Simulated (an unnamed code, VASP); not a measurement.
# Zn3SbN3 in two plane-wave programs, part 2 of 2

Wanted: the spread between two codes on one cell, functional and k mesh. The cell is taken from a series of runs on this material, whose earlier steps may have relaxed, scaled, displaced or heated it; both programs get it as it stands.

VASP 6.6.1 and the unnamed code.

So far: Starting point; the unnamed code: G0W0 gap, PBE.

**3. VASP: G0W0 gap, PBE**

Level of this step: G0W0 on PBE; plane waves and PAW (Zn_sv_GW, Sb_d_GW, N_GW) (VASP).

The same cell, functional and mesh now go to VASP, with its own data sets.

Lines of VASP's logs that name or quote its potential files are left out.

The run reads the wave functions of an earlier VASP run, which isn't shown here.

Contents of INCAR:

```
SYSTEM = Zn3SbN3
PREC = Accurate
ENCUT = 450
ISMEAR = 0
SIGMA = 0.01
LREAL = .FALSE.
GGA = PE
NBANDS = 432
ALGO = EVGW0
NELMGW = 1
ENCUTGW = 140
NOMEGA = 64
PRECFOCK = Fast
NBANDSGW = 64
LWAVE = .FALSE.
LCHARG = .FALSE.
```

Contents of POSCAR:

```
Zn3SbN3
1.0
    3.4278284426     -3.3160805962      0.0000000000
    3.4278284426      3.3160805962      0.0000000000
   -3.2477524045      0.0000000000      4.5561292986
Zn Sb N
3 1 3
Direct
    0.6425850440      0.6425850440      0.1184913329
    0.7560379595      0.3149096301      0.5191363022
    0.3149096301      0.7560379595      0.5191363022
    0.0597748558      0.0597748558      0.0017677219
    0.4121558753      0.9421336584      0.3007163689
    0.9421336584      0.4121558753      0.3007163689
    0.6982629869      0.6982629869      0.8121436130
```

Contents of KPOINTS:

```
Automatic mesh
0
Gamma
4 4 4
0 0 0
```

The projector-augmented-wave data sets are Zn_sv_GW, Sb_d_GW and N_GW (PBE family, release 64).

On the command line:

```console
> mpirun -np 16 vasp_std
```

Numbers of over 12 decimals in the logs are rounded to 6 here.

The log of the run:

```text
[banner, memory and clock lines left out]
running   16 mpi-ranks, on    1 nodes
 distrk:  each k-point on   16 cores,    1 groups
 distr:  one band on    1 cores,   16 groups

 POSCAR found type information on POSCAR ZnSbN
 POSCAR found :  3 types and       7 ions
|                                                                             |
|           W    W    AA    RRRRR   N    N  II  N    N   GGGG   !!!           |
|           W    W   A  A   R    R  NN   N  II  NN   N  G    G  !!!           |
|           W    W  A    A  R    R  N N  N  II  N N  N  G       !!!           |
|           W WW W  AAAAAA  RRRRR   N  N N  II  N  N N  G  GGG   !            |
|           WW  WW  A    A  R   R   N   NN  II  N   NN  G    G                |
|           W    W  A    A  R    R  N    N  II  N    N   GGGG   !!!           |
|                                                                             |
|     For optimal performance we recommend to set                             |
|       NCORE = 2 up to number-of-cores-per-socket                            |
|     NCORE specifies how many cores store one orbital (NPAR=cpu/NCORE).      |
|     This setting can greatly improve the performance of VASP for DFT.       |
|     The default, NCORE=1 might be grossly inefficient on modern             |
|     multi-core architectures or massively parallel machines. Do your [...]  |
|     Unfortunately you need to use the default for GW and RPA                |
|     calculations (for HF NCORE is supported but not extensively tested      |
|     yet).                                                                   |
|                                                                             |

|                                                                             |
|           W    W    AA    RRRRR   N    N  II  N    N   GGGG   !!!           |
|           W    W   A  A   R    R  NN   N  II  NN   N  G    G  !!!           |
|           W    W  A    A  R    R  N N  N  II  N N  N  G       !!!           |
|           W WW W  AAAAAA  RRRRR   N  N N  II  N  N N  G  GGG   !            |
|           WW  WW  A    A  R   R   N   NN  II  N   NN  G    G                |
|           W    W  A    A  R    R  N    N  II  N    N   GGGG   !!!           |
|                                                                             |
|     The default for ENCUTGWSOFT is different in this version of VASP.       |
|     please manually set ENCUTGWSOFT =140 in the INCAR file.                 |
|                                                                             |

 LDA part: xc-table for (Slater+PW92), standard interpolation
 found WAVECAR, reading the header
 POSCAR, INCAR and KPOINTS ok, starting setup
 FFT: planning ... GRIDC
 FFT: planning ... GRID_SOFT
 FFT: planning ... GRID
 reading WAVECAR
 the WAVECAR file was read successfully
 initial charge from wavefunction

 The Fermi energy was updated, please check that it is located mid-gap
 values below the HOMO (VB) or above the LUMO (CB) will cause erroneous energies
 E-fermi :   4.6978

 calculate exact exchange contribution
 the WAVEDER file was read successfully
|                                                                             |
|           W    W    AA    RRRRR   N    N  II  N    N   GGGG   !!!           |
|           W    W   A  A   R    R  NN   N  II  NN   N  G    G  !!!           |
|           W    W  A    A  R    R  N N  N  II  N N  N  G       !!!           |
|           W WW W  AAAAAA  RRRRR   N  N N  II  N  N N  G  GGG   !            |
|           WW  WW  A    A  R   R   N   NN  II  N   NN  G    G                |
|           W    W  A    A  R    R  N    N  II  N    N   GGGG   !!!           |
|                                                                             |
|     Automatic setting of frequency mesh for GW failed. Frequency mesh       |
|     properly not suitable for determining QP energies. Consider             |
|     increasing number of kpoints.                                           |
|                                                                             |

energies w=
    0.000    0.000    1.340    0.000    2.676    0.000    4.007    0.000
    5.330    0.000    6.642    0.000    7.942    0.000    9.227    0.000
   10.497    0.000   11.751    0.000   12.988    0.000   14.208    0.000
   15.412    0.000   16.601    0.000   17.774    0.000   18.934    0.000
   20.081    0.000   21.217    0.000   22.344    0.000   23.464    0.000
   24.579    0.000   25.690    0.000   26.800    0.000   27.912    0.000
   29.027    0.000   30.149    0.000   31.280    0.000   32.423    0.000
   33.582    0.000   34.759    0.000   35.958    0.000   37.183    0.000
   38.439    0.000   39.729    0.000   41.060    0.000   42.437    0.000
   43.866    0.000   45.354    0.000   46.910    0.000   48.542    0.000
   50.261    0.000   52.079    0.000   54.010    0.000   56.069    0.000
   58.276    0.000   60.653    0.000   63.227    0.000   66.028    0.000
   69.096    0.000   72.477    0.000   76.228    0.000   80.422    0.000
   85.149    0.000   90.524    0.000   96.697    0.000  103.869    0.000
  112.307    0.000  122.383    0.000  134.627    0.000  149.819    0.000
  169.162    0.000  194.600    0.000  229.512    0.000  280.321    0.000
 responsefunction array rank=     416
 LDA part: xc-table for (Slater+PW92), standard interpolation

 allocating   4 responsefunctions rank=   416
 shmem allocating  64 responsefunctions rank=   416
 response function shared by NCSHMEM nodes    1
 Doing            4  frequencies on each core in blocks of           64
NQ=   1    0.0000    0.0000    0.0000,
|.........|.........|.........|.........|.........|.........|.........|.........
 performed       3556000 updates of chi_q(r,r)
[... 26 lines left out ...]
|.........|.........|.........|.........|.........|.........|.........|.........
 performed      36520000 updates of chi_q(r,r)
 total number of BLAS operations      45021.48 Gflops
NQ=   9    0.2500   -0.0000    0.2500,
|.........|.........|.........|.........|.........|.........|.........|.........
 performed      42288000 updates of chi_q(r,r)
 total number of BLAS operations      52112.23 Gflops
NQ=  10    0.5000   -0.0000    0.2500,
|.........|.........|.........|.........|.........|.........|.........|.........
 performed      48056000 updates of chi_q(r,r)
 total number of BLAS operations      59130.81 Gflops
NQ=  11   -0.2500    0.0000    0.2500,
|.........|.........|.........|.........|.........|.........|.........|.........
 performed      53824000 updates of chi_q(r,r)
 total number of BLAS operations      66330.51 Gflops
NQ=  12    0.2500    0.2500    0.2500,
|.........|.........|.........|.........|.........|.........|.........|.........
 performed      58264000 updates of chi_q(r,r)
 total number of BLAS operations      71762.02 Gflops
NQ=  13    0.5000    0.2500    0.2500,
|.........|.........|.........|.........|.........|.........|.........|.........
 performed      64032000 updates of chi_q(r,r)
 total number of BLAS operations      78925.31 Gflops
NQ=  14   -0.2500    0.2500    0.2500,
|.........|.........|.........|.........|.........|.........|.........|.........
 performed      69800000 updates of chi_q(r,r)
 total number of BLAS operations      85872.09 Gflops
NQ=  15    0.5000    0.5000    0.2500,
|.........|.........|.........|.........|.........|.........|.........|.........
 performed      74240000 updates of chi_q(r,r)
 total number of BLAS operations      91193.03 Gflops
NQ=  16   -0.2500    0.5000    0.2500,
|.........|.........|.........|.........|.........|.........|.........|.........
 performed      80008000 updates of chi_q(r,r)
 total number of BLAS operations      98104.05 Gflops
NQ=  17   -0.2500   -0.2500    0.2500,
|.........|.........|.........|.........|.........|.........|.........|.........
 performed      84448000 updates of chi_q(r,r)
 total number of BLAS operations     103647.26 Gflops
NQ=  18    0.0000    0.0000    0.5000,
|.........|.........|.........|.........|.........|.........|.........|.........
 performed      88004000 updates of chi_q(r,r)
 total number of BLAS operations     107798.76 Gflops
NQ=  19    0.2500   -0.0000    0.5000,
|.........|.........|.........|.........|.........|.........|.........|.........
 performed      93772000 updates of chi_q(r,r)
 total number of BLAS operations     114745.54 Gflops
NQ=  20    0.5000   -0.0000    0.5000,
|.........|.........|.........|.........|.........|.........|.........|.........
 performed      98102000 updates of chi_q(r,r)
 total number of BLAS operations     119907.20 Gflops
NQ=  21    0.2500    0.2500    0.5000,
|.........|.........|.........|.........|.........|.........|.........|.........
 performed     102542000 updates of chi_q(r,r)
 total number of BLAS operations     125366.53 Gflops
NQ=  22    0.5000    0.2500    0.5000,
|.........|.........|.........|.........|.........|.........|.........|.........
 performed     108310000 updates of chi_q(r,r)
 total number of BLAS operations     132277.55 Gflops
NQ=  23   -0.2500    0.2500    0.5000,
|.........|.........|.........|.........|.........|.........|.........|.........
 performed     112972000 updates of chi_q(r,r)
 total number of BLAS operations     138008.78 Gflops
NQ=  24    0.5000    0.5000    0.5000,
|.........|.........|.........|.........|.........|.........|.........|.........
 performed     116528000 updates of chi_q(r,r)
 total number of BLAS operations     142380.48 Gflops
 resolving degeneracies of screened two electron integrals

 calculate QP shifts <psi_nk| G(iteration)W_0 |psi_nk>: iteration 1
 entering main loop
```

From OUTCAR (step 3):

```text
ion  position               nearest neighbor table
   1  0.643  0.643  0.118-   7 1.96   6 1.98   5 1.98
   2  0.756  0.315  0.519-   6 1.98   7 1.99   5 2.01
   3  0.315  0.756  0.519-   5 1.98   7 1.99   6 2.01
   4  0.060  0.060  0.002-   7 2.05   6 2.08   5 2.08
   5  0.412  0.942  0.301-   3 1.98   1 1.98   2 2.01   4 2.08
   6  0.942  0.412  0.301-   2 1.98   1 1.98   3 2.01   4 2.08
   7  0.698  0.698  0.812-   1 1.96   2 1.99   3 1.99   4 2.05

  LATTYP: Found a base centered monoclinic cell.
 ALAT       =     6.8556568852
 B/A-ratio  =     0.9673998135
 C/A-ratio  =     0.8161428353
 COS(beta)  =    -0.5804538109

 Subroutine GETGRP returns: Found  2 space group operations
 (whereof  2 operations were pure point group operations)

The static configuration has the point symmetry C_1h.

 Found     24 irreducible k-points:

   k-points           NKPTS =     24   k-points in BZ     NKDIM =     64   number of bands    NBANDS=    432

   dimension x,y,z NGX =    36 NGY =   36 NGZ =   40
   dimension x,y,z NGXF=    72 NGYF=   72 NGZF=   80

   ENCUT  =  450.0 eV  33.07 Ry    5.75 a.u.   8.25  8.25  9.68*2*pi/ulx,y,z

   NELECT =      90.0000    total number of electrons

  energy-cutoff  :      450.00
  volume of cell :      103.58
      direct lattice vectors                 reciprocal lattice vectors
     3.427828443 -3.316080596  0.000000000     0.145864943 -0.150780412  0.103977124
     3.427828443  3.316080596  0.000000000     0.145864943  0.150780412  0.103977124
    -3.247752404  0.000000000  4.556129299     0.000000000  0.000000000  0.219484552

 k-points in reciprocal lattice and weights: Automatic mesh
   0.00000000  0.00000000  0.00000000       0.016
   0.25000000 -0.00000000  0.00000000       0.062
   0.50000000 -0.00000000  0.00000000       0.031
   0.25000000  0.25000000  0.00000000       0.031
   0.50000000  0.25000000  0.00000000       0.062
  -0.25000000  0.25000000  0.00000000       0.031
   0.50000000  0.50000000  0.00000000       0.016
   0.00000000  0.00000000  0.25000000       0.031
   0.25000000 -0.00000000  0.25000000       0.062
[...]
-0.25000000  0.25000000  0.50000000       0.031
   0.50000000  0.50000000  0.50000000       0.016

 E-fermi :   4.6978

 QP shifts <psi_nk| G(iteration)W_0 |psi_nk>: iteration 1
 for sc-GW calculations column KS-energies equals QP-energies in previous step
 and V_xc(KS)=  KS-energies - (<T + V_ion + V_H > + <T+V_H+V_ion>^1  + <V_x>^1)
 k-point   1 :       0.0000    0.0000    0.0000
  band No.  KS-energies  QP-energies   sigma(KS)   V_xc(KS)     V^pw_x(r,r')   Z            occupation Imag(sigma)
    ...
     42       1.4539       0.5876     -16.9850     -15.8521     -20.3539       0.7646       2.0000       0.6549
     43       2.7691       1.9621     -17.7538     -16.7082     -20.6395       0.7717       2.0000       0.4911
     44       3.0905       2.3190     -19.3506     -18.3415     -22.6042       0.7646       2.0000       0.5057
     45       3.4257       2.6729     -19.4171     -18.4379     -22.5082       0.7688       2.0000       0.4640
     46       6.2700       6.6855     -12.0778     -12.5927      -8.7629       0.8068       0.0000      -0.3555
     47       7.1957       7.7133     -14.0864     -14.7378     -11.0089       0.7945       0.0000      -0.3653
     48       7.9934       8.6751     -12.6146     -13.4741      -8.8115       0.7932       0.0000      -0.4738
     49       8.3719       8.9179     -11.6261     -12.3054      -7.8036       0.8037       0.0000      -0.4690
    ...

 k-point   2 :       0.2500   -0.0000    0.0000
  band No.  KS-energies  QP-energies   sigma(KS)   V_xc(KS)     V^pw_x(r,r')   Z            occupation Imag(sigma)
    ...
     42       1.8102       0.9634     -17.9335     -16.8282     -21.1986       0.7662       2.0000       0.5888
     43       2.5545       1.7009     -19.2217     -18.1082     -22.5778       0.7665       2.0000       0.5380
     44       3.0105       2.2197     -19.4988     -18.4637     -22.8384       0.7640       2.0000       0.5193
     45       3.7535       3.0797     -18.3846     -17.5114     -21.0022       0.7716       2.0000       0.4182
     46       6.3484       6.7899     -12.5526     -13.1046      -9.4078       0.7999       0.0000      -0.3460
     47       7.1555       7.6745     -12.2420     -12.8906      -8.7708       0.8002       0.0000      -0.3955
     48       7.5964       8.1286     -12.1950     -12.8594      -8.5847       0.8011       0.0000      -0.4293
     49       8.3839       9.0178     -12.3501     -13.1416      -8.4547       0.8009       0.0000      -0.4704
    ...

 k-point   3 :       0.5000   -0.0000    0.0000
  band No.  KS-energies  QP-energies   sigma(KS)   V_xc(KS)     V^pw_x(r,r')   Z            occupation Imag(sigma)
    ...
     42       1.8818       0.9343     -19.8590     -18.6208     -23.5919       0.7652       2.0000       0.5931
     43       2.6957       1.9260     -18.6209     -17.6114     -21.8549       0.7625       2.0000       0.5428
     44       2.7425       1.9307     -18.1570     -17.1036     -21.0840       0.7706       2.0000       0.4947
     45       3.9325       3.2626     -19.2467     -18.3755     -22.0469       0.7689       2.0000       0.4297
     46       6.0888       6.5279     -12.1629     -12.7121      -9.0267       0.7996       0.0000      -0.3388
     47       7.1793       7.6670     -11.4248     -12.0309      -7.8188       0.8047       0.0000      -0.4054
     48       7.6518       8.2452     -12.5006     -13.2468      -8.8650       0.7953       0.0000      -0.4462
     49       9.5502      10.3632     -12.7632     -13.7853      -8.4338       0.7954       0.0000      -0.5366
    ...

 k-point   4 :       0.2500    0.2500    0.0000
  band No.  KS-energies  QP-energies   sigma(KS)   V_xc(KS)     V^pw_x(r,r')   Z            occupation Imag(sigma)
    ...
     42       2.0854       1.1985     -17.5261     -16.3816     -20.4256       0.7750       2.0000       0.5302
     43       2.5151       1.7779     -18.8655     -17.8978     -22.1356       0.7618       2.0000       0.5435
     44       3.3269       2.6153     -19.6214     -18.6861     -22.8934       0.7609       2.0000       0.5061
     45       3.3553       2.6330     -17.1780     -16.2481     -19.6146       0.7768       2.0000       0.4240
     46       6.3898       6.8667     -12.4548     -13.0508      -9.2281       0.8000       0.0000      -0.3544
     47       7.0180       7.5118     -12.4495     -13.0661      -9.0548       0.8007       0.0000      -0.3820
     48       7.3083       7.9064     -12.5827     -13.3352      -9.0285       0.7949       0.0000      -0.4205
     49       9.0396       9.7105     -12.1040     -12.9397      -7.9548       0.8028       0.0000      -0.5090
    ...

[... 4 further parts left out ...]
```

**4. Side by side**

Known differences besides the potentials themselves: fixed occupations in the unnamed code, narrow Gaussian smearing in VASP; the data sets hold 66 valence electrons in the unnamed code (on its PAW soft_1 files) and 90 in VASP; the cutoff is 420 eV in the unnamed code and 450 eV in VASP; VASP leaves aspherical gradient terms in its spheres out (LASPH is not set), the unnamed code keeps them; the unnamed code integrates over frequency by contour deformation, VASP on a grid of NOMEGA points; the unnamed code's G0W0 levels solve the quasiparticle equation, VASP's are linearised. Total energies have different zeros and are not compared.

Both answers:

| quantity | unnamed code | VASP | difference |
| --- | --- | --- | --- |
| G0W0 gap on the mesh (eV) | 2.09 | 2.41 | -0.32 |
| Kohn-Sham gap under it (eV) | 1.41 | 1.41 | 0.00 |

VASP's log warns that its frequency grid doesn't suit quasiparticle energies on this mesh.

**5. Outcome**

```
difference in G0W0 gap on the mesh (G0W0 gap, PBE) : -0.32 eV
```

The difference in G0W0 gap on the mesh is -0.32 eV (G0W0 gap, PBE). The data sets hold unlike numbers of valence electrons (66 in the unnamed code and 90 in VASP), so part of the differences comes from the potentials. Part of the difference in the G0W0 gap can come from VASP's linearised levels. How closely two codes agree says nothing of how well the functional describes the real material.

**Rerun on a finer frequency grid**

One thing was left open. The log of VASP's run of step 3 says:

```text
|     Automatic setting of frequency mesh for GW failed. Frequency mesh       |
|     properly not suitable for determining QP energies. Consider             |
|     increasing number of kpoints.                                           |
```

With NOMEGA = 64 and the range left to VASP, the grid reaches 280 eV, and near 10 eV its points lie 1.27 eV apart. Its first step, 1.34 eV, is too large beside a starting gap of 1.41 eV. The warning suggests more k points, but the grid itself can be refined on the same mesh. Unless CSHIFT is set, fewer frequencies also mean a wider broadening of the response, and a wide broadening shifts the quasiparticle levels.

The rerun takes more frequencies, sets the end of the grid's dense part (OMEGAMAX), and fixes CSHIFT so that grid and broadening can be tested one at a time. After a fresh ground state and empty bands, the GW step runs with these changes:

```diff
-NOMEGA = 64
+NOMEGA = 384
+MAXMEM = 1400
+OMEGAMAX = 30
+CSHIFT = 0.2
```

MAXMEM only caps each rank's memory. Started by `mpirun -np 27 vasp_std`, it gives these band edges in OUTCAR:

```text
 k-point   6 :      -0.2500    0.2500    0.0000
  band No.  KS-energies  QP-energies   sigma(KS)   V_xc(KS)     V^pw_x(r,r')   Z            occupation Imag(sigma)
    ...
     45       3.9943       3.5314     -19.0227     -18.3940     -21.9904       0.7362       2.0000       0.0389
    ...
 k-point   8 :       0.0000    0.0000    0.2500
  band No.  KS-energies  QP-energies   sigma(KS)   V_xc(KS)     V^pw_x(r,r')   Z            occupation Imag(sigma)
    ...
     46       5.4013       5.5787     -12.7243     -12.9526      -9.6029       0.7769       0.0000      -0.0360
```

All runs of the test:

| run | NOMEGA | OMEGAMAX (eV) | CSHIFT (eV) | spacing near 10 eV (eV) | grid warning | gap (eV) |
| --- | --- | --- | --- | --- | --- | --- |
| first run | 64 | default | default | 1.27 | yes | 2.408 |
| the same again | 64 | default | default | 1.27 | yes | 2.408 |
| test | 192 | 30 | 0.4 | 0.30 | no | 2.066 |
| test | 192 | 30 | 0.2 | 0.30 | no | 2.047 |
| rerun | 384 | 30 | 0.2 | 0.15 | no | 2.047 |

Doubling the grid from 192 to 384 points moves the gap by under 1 meV, and the warning is gone. Halving the broadening from 0.4 to 0.2 eV moves it by 19 meV. That leaves about 0.02 eV of doubt from the frequency integration. The first run was on 16 MPI ranks of Intel Xeon Platinum 8488C (Sapphire Rapids), shared host. The new runs used another build of VASP 6.6.1, on 27 MPI ranks of AMD EPYC (Zen 4) in a virtual machine, shared host.

The quasiparticle gap on this mesh is 2.05 eV, not 2.41 eV: the first grid put it 0.36 eV (18 %) too high. The GW correction to the starting gap is +0.64 eV in place of +1.00 eV. The smallest direct gap goes from 2.58 to 2.23 eV. Anything else that rests on VASP's first quasiparticle levels still carries the first grid's error. Convergence in the bands, the response cutoff and the k mesh is a separate matter, which this test doesn't settle.

Beside the unnamed code, whose run is unchanged:

| quantity (eV) | unnamed code | VASP, first | VASP, rerun | difference, first | difference, rerun |
| --- | --- | --- | --- | --- | --- |
| G0W0 gap | 2.09 | 2.41 | 2.05 | -0.32 | +0.04 |

The two programs' G0W0 gaps were 0.32 eV apart, and now are 0.04 eV apart. Most of the first difference came from VASP's frequency grid.

[Lines on the potential files, build, host, timing and source positions are cut from VASP's logs without a mark.]

[Logs are printed without paths, hosts, clocks, repeated set-up lines and the standing remarks that a program may print on its own settings, such as how far it seeks lower states.]

[Hosts, paths, dates, database ids (printed as entryN), source tags and the programs' standing remarks are cut or masked in the printed files.]
